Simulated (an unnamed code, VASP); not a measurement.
**SiTe2 in two plane-wave programs**

Wanted: the spread between two codes on one cell, functional and k mesh. Of the first pair: The structure shown is the end of the unnamed-code relaxation below.

Calculated with the unnamed code; plane waves, with VASP 6.6.1 beside it; PBEsol.

## (1) Set-up

The cell holds 3 atoms: 1 Si and 2 Te. Its edges and angles: a = 3.740 Å, b = 3.740 Å, c = 30.424 Å, α = 90.0°, β = 90.0°, γ = 120.0°. Vacuum lies along c.

## (2) the unnamed code: relaxation, PBEsol

The unnamed code runs on its PAW soft_1 files.

This run makes the geometry at which the two programs are then compared.

Input file input.yaml:

```yaml
crystal:
  lattice:
    - [3.7393830388, 0.0, 0.0]
    - [-1.8696915194, 3.2384007061, 0.0]
    - [0.0, 0.0, 30.424]
  atoms:
    - { symbol: Si, position: [0.0, 0.0, 0.328687878] }
    - { symbol: Te, position: [0.3333333333, 0.6666666667, 0.3818254995] }
    - { symbol: Te, position: [0.6666666667, 0.3333333333, 0.2755502565] }
  periodic: [true, true, false]
kpoints:
  mp_grid: { grid: [15, 15, 1] }
hamiltonian:
  xc: pbesol
  pseudopotentials: { kind: paw, paw: { folder: soft_1 }, xc_functional: pbe }
scf:
  occupations: { method: methfessel_paxton, width: 0.2 }
output:
  forces: true
  stress: true
  eigenvalues: true
  write_density: true
  write_potential: true
  elf: true
  volumetric_format: npy
relax:
  adjacent_minimum: "off"
  f_tol: 0.001
  max_steps: 60
  cell: { stress_2d_tol: 0.002 }
```

Command:

```sh
dft run input.yaml --threads 8 --pin off --max-ram 16384MiB --backend cpu --events-out ev --progress --plain --runs-dir out
```

Numbers of over 12 decimals in the logs are rounded to 6 here.

Output:

```text
Engine: dft, aarch64-unknown-linux-gnu
Pseudopotentials: kind: paw
Pseudopotential: Si, paw, valence charge 4, recommended cutoff 420 eV (normal), soft_1/Si.paw
Pseudopotential: Te, paw, valence charge 16, recommended cutoff 420 eV (normal), soft_1/Te.paw
Functional definition: PBEsol
  exchange = pbesol_x
  correlation = pbesol_c
Crystal: 3 atoms, lattice volume = 368.423 Å³
Basis set: ecut = 420 eV, 7265 PW (Γ), exchange–correlation on 50×50×432 points (8 copies of the dense FFT grid, shifted against one another)
Bands: 22, of which v1, the nominal top of the filled ones, is band 18 counted from 1 (17 counted from 0)
Symmetry: 12 space group operations
Space group: P-3m1 (ITA 164), of the structure as read, at distance tolerance 7.2e-5 Å
k-points: 27 of 225
Non-local potential: Si, projectors of the file, l = 0: 2, l = 1: 2, l = 2: 1
Non-local potential: Te, projectors of the file, l = 0: 2, l = 1: 2, l = 2: 2, l = 3: 1
PAW form: soft (Blöchl's): semilocal exchange-correlation on the pseudo side does not see the compensation charge
PAW frozen core: Si, regenerated for the run's functional, and the local potential with it (the file was generated under x = pbe(κ = 0.804, μ = 0.219515), c = pbe(β = 0.066725))
PAW frozen core: Te, regenerated for the run's functional, and the local potential with it (the file was generated under x = pbe(κ = 0.804, μ = 0.219515), c = pbe(β = 0.066725))
PAW one-centre angular grid: Si, 110 points (default); XC on 64 Gauss nodes
PAW one-centre angular grid: Te, 590 points (default); XC on 64 Gauss nodes
Initial density: superposition of atomic densities (neutral atoms: chi_scale 0, normalization atom)
Initial wavefunctions: pseudopotential atomic-orbital guess
Functional: x = pbesol(κ = 0.804, μ = 0.123457), c = pbesol(β = 0.046)
iter 1 solved again at ethr=1.61e-3 eV; its pass at ethr=3.10e-3 eV (dr2=5.81e-1 eV) is discarded
SCF iter   1: F=—  HF=-14424.687774 eV  |F-HF|=—  |Δ(HF+E_count)|=         —  Δρ=9.82e-3  dr2=5.95e-1  ethr=1.61e-3  ⟨swp⟩=1.7  Hψ=5925  notcnv=0
preconditioner: auto → LDOS  [metal: Δε(μ)=0.058 eV  Ē_g=8.598 eV  σ=0.200 eV  W_gap=0.24  n_scr=16 (ndim 8)  ℏωp=7.7 eV  f_vac=0.746  D(μ)=1.46/eV (n_scr^D=8)  β→1.0]
SCF iter   2: F=—  HF=-14424.603131 eV  |F-HF|=—  |Δ(HF+E_count)|=   8.46e-2  S|Δr|=    0.00e0  Δρ=3.82e-3  dr2=1.89e-1  ethr=1.61e-3  ⟨swp⟩=4.8  Hψ=1625  notcnv=0
SCF iter   3: F=—  HF=-14424.571748 eV  |F-HF|=—  |Δ(HF+E_count)|=   3.14e-2  S|Δr|=    0.00e0  Δρ=1.67e-3  dr2=2.24e-2  ethr=5.26e-4  ⟨swp⟩=3.7  Hψ=1678  notcnv=0
SCF iter   4: F=—  HF=-14424.566780 eV  |F-HF|=—  |Δ(HF+E_count)|=   4.97e-3  S|Δr|=    0.00e0  Δρ=2.76e-4  dr2=7.17e-4  ethr=6.22e-5  ⟨swp⟩=3.6  Hψ=1311  notcnv=0
SCF iter   5: F=—  HF=-14424.566688 eV  |F-HF|=—  |Δ(HF+E_count)|=   9.26e-5  S|Δr|=    0.00e0  Δρ=6.33e-5  dr2=2.35e-5  ethr=1.99e-6  ⟨swp⟩=3.9  Hψ=1346  notcnv=0
SCF iter   6: F=—  HF=-14424.566728 eV  |F-HF|=—  |Δ(HF+E_count)|=   3.99e-5  S|Δr|=    0.00e0  Δρ=1.22e-5  dr2=3.78e-7  ethr=6.54e-8  ⟨swp⟩=3.1  Hψ=1283  notcnv=0
SCF iter   7: F=-14424.566728 eV  HF=-14424.566728 eV  |F-HF|=6.56e-8  |Δ(HF+E_count)|=   4.82e-7  S|Δr|=    0.00e0  Δρ=2.30e-6  dr2=2.03e-8  ethr=2.78e-10  ⟨swp⟩=24.0  Hψ=7464  notcnv=0
SCF 1 converged in 7 iterations: F = -14424.566728 eV  dr2 = 2.03e-8
  greatest PAW one-centre occupation: 0.998 electrons in one spin orbital (limit 2), on the Te atom at site 2 (counted from 0), in its partial waves of l = 2
relax step   1: F+E_penalty+E_count = -14424.56672826 eV  Δ(F+E_penalty+E_count) = +0.000e0 eV  max|allowed force component| = 3.000e-3 eV/Å  Δτ_max = 0.0000 Å  P = +0.004 N/m  Ω = 368.423 Å³  fix = [c, alpha, beta]  reactions: c +0.000 N/m  (7 SCF iters, dr2 threshold 1.00e-7 eV, accepted)
[...]
relax step   3: F+E_penalty+E_count = -14424.56672782 eV  Δ(F+E_penalty+E_count) = +4.384e-7 eV  max|allowed force component| = 1.638e-4 eV/Å  Δτ_max = 0.0004 Å  P = +0.002 N/m  Ω = 368.467 Å³  energy of the carried Pulay correction = -1.706e-6 eV  fix = [c, alpha, beta]  reactions: c +0.000 N/m  (7 SCF iters, accepted)
[...]
relax step   4: F+E_penalty+E_count = -14424.56672863 eV  Δ(F+E_penalty+E_count) = -8.118e-7 eV  max|allowed force component| = 1.633e-4 eV/Å  Δτ_max = 0.0000 Å  P = +0.002 N/m  Ω = 368.467 Å³  fix = [c, alpha, beta]  reactions: c +0.000 N/m  stress off target by 1.65e-3 N/m on what of the cell is left free  SCF on the basis re-selected at this cell (its energy is not comparable with the rows above)  (10 SCF iters)
basis re-selected at this cell: Δ(F+E_penalty+E_count) = -8.118e-7 eV, ΔP = -0.000 N/m vs the last step (what re-selecting the basis moved, of the pressure what is left beyond the Pulay correction that the steps carried, after the strain that the cell walked since its last selection, with what the two solves' SCF thresholds leave and, on support functions, any second-order correction that the steps lacked; it is no m [...]
WARN: The input density's exchange-correlation potential varies sharply where the density is thin. Do not read a vacuum level from v_tot or v_xc, or from such a field of the output density. On a cell that repeats whose density bears no net charge and no dipole along the vacuum's axis use v_es (v_loc + v_h of the components); under efield.dipole_correction with no amplitude use v_es + v_field, which holds any external [...]
SCF converged after 10 iterations
Stability not checked: this state was not tested for a lower state beside it, because cold or Methfessel-Paxton smearing, or corrected tetrahedra, fill the levels in a way that the test cannot read (fill_not_monotonic; see scf.lower_state_search)
Free energy (F): -14424.566729 eV
Harris-Foulkes:  -14424.566729 eV  (|F-HF|=4.00e-11)
Internal energy: -14424.566281 eV  (E = F + TS)
E sigma→0 (E₀):  -14424.566617 eV
Entropy (-TS):   -0.000447 eV (-0.149 meV/atom)
Fermi energy:    -4.859965 eV
--- Per-component energies (eV) ---
  E_band       = -991.267476
  E_kinetic    = 387.292292
  E_local      = -58972.930860  (includes V_loc(G=0)·N_el)
  E_nonlocal   = 158.101826
  E_hartree    = 29241.122518
  E_xc         = -299.460219
  E_vxc        = -252.246048  (∫ρ·V_xc dr)
  E_paw        = -9684.424710  (= ΣΔE_a)
  E_vpaw       = -793.729937  (= ΣTr[D̂ρ^β])
  E_aug_tail   = 0.000212  (compensation charges beyond the density's cutoff)
  E_ewald      = 24744.951477
  E_core_change = 0.781183  (= ΣΔE_core)
  E_smearing   = -0.000447  (= −TS)
  E_closure    = 0.000000  (closes the sum)
  Σ components = -14424.566729   (vs F -14424.566729, Δ=0.00e0)
--- Forces (eV/Å), atoms counted from 1 ---
  atom   1  Si    -0.00000000     0.00000000     0.00000000
  atom   2  Te    -0.00000000     0.00000000     0.00016333
  atom   3  Te     0.00000000    -0.00000000    -0.00016333
  max |Σ_I F_I| component: 9.25e-18 eV/Å
--- 2D stress c σ (N/m, compression-positive) ---
        0.001647      -0.000000      -0.000000
        0.000000       0.001647      -0.000000
       -0.000000      -0.000000       0.000000
  P = ½ c Tr σ = 0.0016 N/m
--- Band table (eV; the first three rows and the last of 27) ---
  k-point 0: bands = [... 14 lower, -5.3600, -5.3600, -4.7730, -4.7730, -3.3429, -1.6592, -1.4910, -1.4910]
  k-point 1: bands = [... 14 lower, -6.0556, -5.6380, -5.0905, -4.6325, -2.9252, -1.7235 (-1.7235°), -1.4204, -1.2243]
  k-point 2: bands = [... 14 lower, -6.7500, -6.1105, -5.8748, -4.5621, -2.8143, -1.7509, -1.1867, -0.5988]
  k-point 26: bands = [... 14 lower, -9.4741, -9.3117, -6.3439, -6.3439, -4.2454, -0.7954, -0.7954, -0.2338]
  ° read free of the cell's end (the report's vacuum.weakly_bound_levels)
--- Relaxed structure (3 steps of the walk, 2 accepted, 1 SCFs on fresh bases) ---
  F+E_penalty+E_count = -14424.56672863 eV   max|allowed force component| = 1.633e-4 eV/Å   (the final SCF, on the basis selected at the relaxed cell)
  cell:  # Å, volume = 368.4670 Å³
    - [3.739606, 0.0, 0]
    - [-1.869803, 3.238594, 0]
    - [0, 0, 30.424]
  atoms:
    - { symbol: Si, position: [0, 0, 0.328688] }
    - { symbol: Te, position: [0.333333, 0.666667, 0.381814] }
    - { symbol: Te, position: [0.666667, 0.333333, 0.275562] }
```

Elapsed: 8.5 s, on 8 threads of Arm Neoverse V2, shared host; peak memory 0.93 GiB.

In the SCF lines HF is the Harris–Foulkes energy and dr2 the Hartree energy of the density residual, in eV; the loop may stop once dr2 is under the threshold and the program's other checks hold. Hψ counts applications of the Hamiltonian.

## (3) VASP: single point, PBEsol, relaxed cell, pair 1

The same cell, functional, mesh and smearing now go to VASP, with its own data sets.

Lines of VASP's logs that name or quote its potential files are left out.

Input file INCAR:

```
SYSTEM = SiTe2
PREC = Accurate
ENCUT = 400
EDIFF = 1E-06
NELM = 120
ISMEAR = 1
SIGMA = 0.2
LREAL = .FALSE.
ALGO = Normal
GGA = PS
NBANDS = 14
LORBIT = 11
LWAVE = .FALSE.
LCHARG = .FALSE.
ISIF = 2
LDIPOL = .TRUE.
IDIPOL = 3
DIPOL = 0.5 0.5 0.329
LVHAR = .TRUE.
LASPH = .TRUE.
GGA_COMPAT = .FALSE.
NELMDL = -8
KPAR = 2
```

Input file POSCAR:

```
SiTe2
1.0
    3.7396058904      0.0000000000      0.0000000000
   -1.8698029452      3.2385937012      0.0000000000
    0.0000000000      0.0000000000     30.4240000000
Si Te
1 2
Direct
    0.0000000000      0.0000000000      0.3286878780
    0.3333333333      0.6666666667      0.3818136201
    0.6666666667      0.3333333333      0.2755621359
```

Input file KPOINTS:

```
Automatic mesh
0
Gamma
15 15 1
0 0 0
```

Potentials, in the order of the species: Si and Te (PBE family, release 64).

Command:

```sh
mpirun -np 2 vasp_std
```

Output:

```text
[banner, memory and clock lines left out]
running    2 mpi-ranks, on    1 nodes
 distrk:  each k-point on    1 cores,    2 groups
 distr:  one band on    1 cores,    1 groups

 POSCAR found type information on POSCAR SiTe
 POSCAR found :  2 types and       3 ions
|                                                                             |
|               ----> ADVICE to this user running VASP <----                  |
|                                                                             |
|     You enforced a specific xc type in the INCAR file but a different       |
|     [... a line on the potential file left out ...]
|     I HOPE YOU KNOW WHAT YOU ARE DOING!                                     |
|                                                                             |

 LDA part: xc-table for (Slater+PW92), standard interpolation
 POSCAR, INCAR and KPOINTS ok, starting setup
 FFT: planning ... GRIDC
 FFT: planning ... GRID_SOFT
 FFT: planning ... GRID
 WAVECAR not read
 entering main loop
       N       E                     dE             d eps       ncg     rms          rms(c)
DAV:   1     0.981333058141E+02    0.98133E+02   -0.38492E+03   756   0.618E+02
DAV:   2    -0.311664096572E+01   -0.10125E+03   -0.93895E+02  1296   0.118E+02
DAV:   3    -0.125057016951E+02   -0.93891E+01   -0.92427E+01  1020   0.458E+01
DAV:   4    -0.127748421767E+02   -0.26914E+00   -0.26861E+00  1000   0.980E+00
DAV:   5    -0.127864276758E+02   -0.11585E-01   -0.11585E-01  1276   0.213E+00
DAV:   6    -0.127865222863E+02   -0.94610E-04   -0.94611E-04  1074   0.166E-01
DAV:   7    -0.127865265048E+02   -0.42186E-05   -0.42182E-05  1272   0.319E-02
DAV:   8    -0.127865265913E+02   -0.86481E-07   -0.86774E-07   932   0.347E-03    0.961E+00
DAV:   9    -0.126928993540E+02    0.93627E-01   -0.79033E-02   990   0.188E+00    0.525E+00
DAV:  10    -0.126618600572E+02    0.31039E-01   -0.67874E-02  1002   0.148E+00    0.482E-01
DAV:  11    -0.126614426267E+02    0.41743E-03   -0.75757E-03   984   0.546E-01    0.310E-01
DAV:  12    -0.126613247448E+02    0.11788E-03   -0.79491E-04  1196   0.166E-01    0.160E-01
DAV:  13    -0.126610213603E+02    0.30338E-03   -0.58417E-04   984   0.132E-01    0.137E-01
DAV:  14    -0.126611411184E+02   -0.11976E-03   -0.68582E-05   936   0.534E-02    0.325E-02
[...]
DAV:  18    -0.126614502026E+02   -0.10992E-03   -0.59938E-06   876   0.107E-02    0.305E-03
DAV:  19    -0.126614688331E+02   -0.18630E-04   -0.51573E-07   842   0.319E-03    0.155E-03
DAV:  20    -0.126614962023E+02   -0.27369E-04   -0.16910E-06   816   0.404E-03    0.162E-03
DAV:  21    -0.126615029644E+02   -0.67621E-05   -0.88126E-08   786   0.114E-03    0.740E-04
DAV:  22    -0.126615079824E+02   -0.50180E-05   -0.18063E-07   748   0.121E-03    0.398E-04
DAV:  23    -0.126615101152E+02   -0.21328E-05   -0.46652E-08   780   0.666E-04    0.271E-04
DAV:  24    -0.126615113540E+02   -0.12388E-05   -0.18765E-08   738   0.391E-04    0.310E-04
DAV:  25    -0.126615117642E+02   -0.41028E-06   -0.29617E-09   750   0.199E-04
   1 F= -.12661512E+02 E0= -.12661370E+02  d E =-.425724E-03
```

Parts of OUTCAR (step 3):

```text
ion  position               nearest neighbor table
   1  0.000  0.000  0.329-   3 2.70   2 2.70   3 2.70   2 2.70   3 2.70   2 2.70
   2  0.333  0.667  0.382-   1 2.70   1 2.70   1 2.70
   3  0.667  0.333  0.276-   1 2.70   1 2.70   1 2.70

  LATTYP: Found a hexagonal cell.
 ALAT       =     3.7396058904
 C/A-ratio  =     8.1356166643

 Subroutine GETGRP returns: Found 12 space group operations
 (whereof  6 operations were pure point group operations)

The static configuration has the point symmetry C_3v.
 The point group associated with its full space group is D_3d.

 Found     27 irreducible k-points:

   k-points           NKPTS =     27   k-points in BZ     NKDIM =     27   number of bands    NBANDS=     14

   dimension x,y,z NGX =    24 NGY =   24 NGZ =  200
   dimension x,y,z NGXF=    48 NGYF=   48 NGZF=  400

   ENCUT  =  400.0 eV  29.40 Ry    5.42 a.u.   6.10  6.10 49.61*2*pi/ulx,y,z

   NELECT =      16.0000    total number of electrons

 k-points in reciprocal lattice and weights: Automatic mesh
   0.00000000  0.00000000  0.00000000       0.004
   0.06666667  0.00000000  0.00000000       0.027
   0.13333333  0.00000000  0.00000000       0.027
   0.20000000  0.00000000  0.00000000       0.027
   0.26666667  0.00000000  0.00000000       0.027
   0.33333333  0.00000000  0.00000000       0.027
   0.40000000  0.00000000  0.00000000       0.027
   0.46666667  0.00000000  0.00000000       0.027
   0.06666667  0.06666667  0.00000000       0.027
[...]
0.33333333  0.26666667  0.00000000       0.053
   0.33333333  0.33333333  0.00000000       0.009

 dipolmoment           0.000000      0.000000      0.000002 electrons x Angstroem

 average (electrostatic) potential at core
       1 -92.1898       2 -96.4277       3 -96.4277

 E-fermi :  -2.3825

 k-point     1 :       0.0000    0.0000    0.0000
  band No.  band energies     occupation
    ...
      2     -14.1323      2.00000
      3      -8.5677      2.00000
      4      -4.3900      2.00000
      5      -2.8856      2.00216
      6      -2.8856      2.00216
      7      -2.2962      0.33916
      8      -2.2962      0.33916
      9      -0.8691     -0.00000
     10       0.8108     -0.00000
     11       0.9865     -0.00000
    ...

 k-point     2 :       0.0667    0.0000    0.0000
  band No.  band energies     occupation
    ...
      3      -8.5442      2.00000
      4      -4.3574      2.00000
      5      -3.5835      2.00000
      6      -3.1647      2.00000
      7      -2.6143      2.06945
      8      -2.1543     -0.06850
      9      -0.4481     -0.00000
     10       0.7525     -0.00000
     11       1.0563     -0.00000
     12       1.2486     -0.00000
    ...

 k-point     3 :       0.1333    0.0000    0.0000
  band No.  band energies     occupation
    ...
      3      -8.4927      2.00000
      4      -4.7488      2.00000
      5      -4.2641      2.00000
      6      -3.6385      2.00000
      7      -3.4007      2.00000
      8      -2.0823     -0.05520
      9      -0.3338     -0.00000
     10       0.7243     -0.00000
     11       1.2895     -0.00000
     12       1.8774      0.00000
    ...

  Total        0.0644022      0.0644022      0.1043826      0.0000000      0.0000000      0.0000000
  in kB        0.2800354      0.2800354      0.4538789      0.0000000      0.0000000      0.0000000
  external PRESSURE =       0.3379832 kB  Pullay stress =       0.0000000 kB

  energy-cutoff  :      400.00
  volume of cell :      368.47
      direct lattice vectors                 reciprocal lattice vectors
     3.739605890  0.000000000  0.000000000     0.267407858  0.154387999  0.000000000
    -1.869802945  3.238593701  0.000000000     0.000000000  0.308775997  0.000000000
     0.000000000  0.000000000 30.424000000     0.000000000  0.000000000  0.032868788

 POSITION                                       TOTAL-FORCE (eV/Angst)
 -----------------------------------------------------------------------------------
      0.00000      0.00000     10.00000         0.000000      0.000000      0.000000
     -0.00000      2.15906     11.61630        -0.000000      0.000000      0.036228
      1.86980      1.07953      8.38370         0.000000     -0.000000     -0.036228
 -----------------------------------------------------------------------------------
    total drift:                                0.000000     -0.000000      0.000012

  FREE ENERGIE OF THE ION-ELECTRON SYSTEM (eV)
  ---------------------------------------------------
  free  energy   TOTEN  =       -12.6615117642 eV

  energy  without entropy=      -12.6610860407  energy(sigma->0) =      -12.66136986

 vacuum level on the upper side and lower side of the slab         2.483         2.483

 total charge
# of ion       s       p       d       tot
------------------------------------------
    1        0.764   0.740   0.000   1.504
    2        1.397   1.942   0.043   3.383
    3        1.397   1.942   0.043   3.383
--------------------------------------------------
tot          3.559   4.624   0.087   8.270

[... 3 further parts left out ...]
```

The run ends at a pressure of 0.03 GPa, with forces up to 0.036 eV/Å.

## (4) Side by side

Known differences besides the potentials themselves: the unnamed code cuts the interaction across the vacuum, VASP repeats the sheet with a dipole correction (LDIPOL); the data sets hold 36 valence electrons in the unnamed code (on its PAW soft_1 files) and 16 in VASP; the cutoff is 420 eV in the unnamed code and 400 eV in VASP; the unnamed code makes its cores anew for this functional, VASP keeps those of its PBE data sets. Total energies have different zeros and are not compared.

The largest component of a force difference here is 36 meV/Å. Where the cell holds vacuum, a pressure given here is an average over it and none of the material.

## (5) What the set-up changes

Further runs change the set-up of one program: the unnamed code's method, potentials or start, or VASP's data sets, cutoff or form of LDA. The table gives that difference for each run.

```csv
run,r.m.s. force difference (meV/Å)
as above,17
VASP with the data sets Si_sv_GW and Te and a cutoff of 720 eV,17
```

## (6) the unnamed code: relaxation, PBEsol

The two programs are compared at the cell with which this relaxation starts, whose forces are those of its first step.

The structure compared here is the start of the unnamed-code relaxation; VASP solves that cell, so the two are compared at the walk's first step.

input.yaml, the sections that differ from step 2:

```yaml
crystal:
  lattice:
    - [3.68, 0.0, 0.0]
    - [-1.84, 3.18697, 0.0]
    - [0.0, 0.0, 20.0]
  atoms:
    - { symbol: Si, position: [0.0, 0.0, 0.5] }
    - { symbol: Te, position: [0.333333, 0.666667, 0.5828] }
    - { symbol: Te, position: [0.666667, 0.333333, 0.4172] }
  periodic: [true, true, false]
scf:
  occupations: { method: gaussian, width: 0.1 }
relax:
  adjacent_minimum: "off"
  f_tol: 0.005
  max_steps: 80
  cell: { stress_2d_tol: 0.02 }
# kpoints, hamiltonian, output: as in step 2
```

Command:

```sh
dft run input.yaml --threads 8 --pin off --max-ram 16384MiB --backend cpu --events-out ev --progress --plain --runs-dir out
```

Output:

```text
[...]
° read free of the cell's end (the report's vacuum.weakly_bound_levels)
--- Relaxed structure (5 steps of the walk, 4 accepted, 1 SCFs on fresh bases) ---
[...]
cell:  # Å, volume = 368.4231 Å³
    - [3.739383, 0.0, 0]
    - [-1.869692, 3.238401, 0]
    - [0, 0, 30.424]
  atoms:
    - { symbol: Si, position: [0, 0, 0.328688] }
    - { symbol: Te, position: [0.333333, 0.666667, 0.381825] }
    - { symbol: Te, position: [0.666667, 0.333333, 0.275550] }
[key lines of the parts left out:]
SCF converged after 6 iterations
Free energy (F): -14424.570209 eV
Fermi energy:    -4.865955 eV
P = ½ c Tr σ = 0.0090 N/m
```

Elapsed: 12 s, on 8 threads of Arm Neoverse V2, shared host; peak memory 0.93 GiB.

(Continued in part 2 of 2.)

[Lines on the potential files, build, host, timing and source positions are cut from VASP's logs without a mark.]

[Logs are printed without paths, hosts, clocks, repeated set-up lines and the standing remarks that a program may print on its own settings, such as how far it seeks lower states.]

[Hosts, paths, dates, database ids (printed as entryN), source tags and the programs' standing remarks are cut or masked in the printed files.]
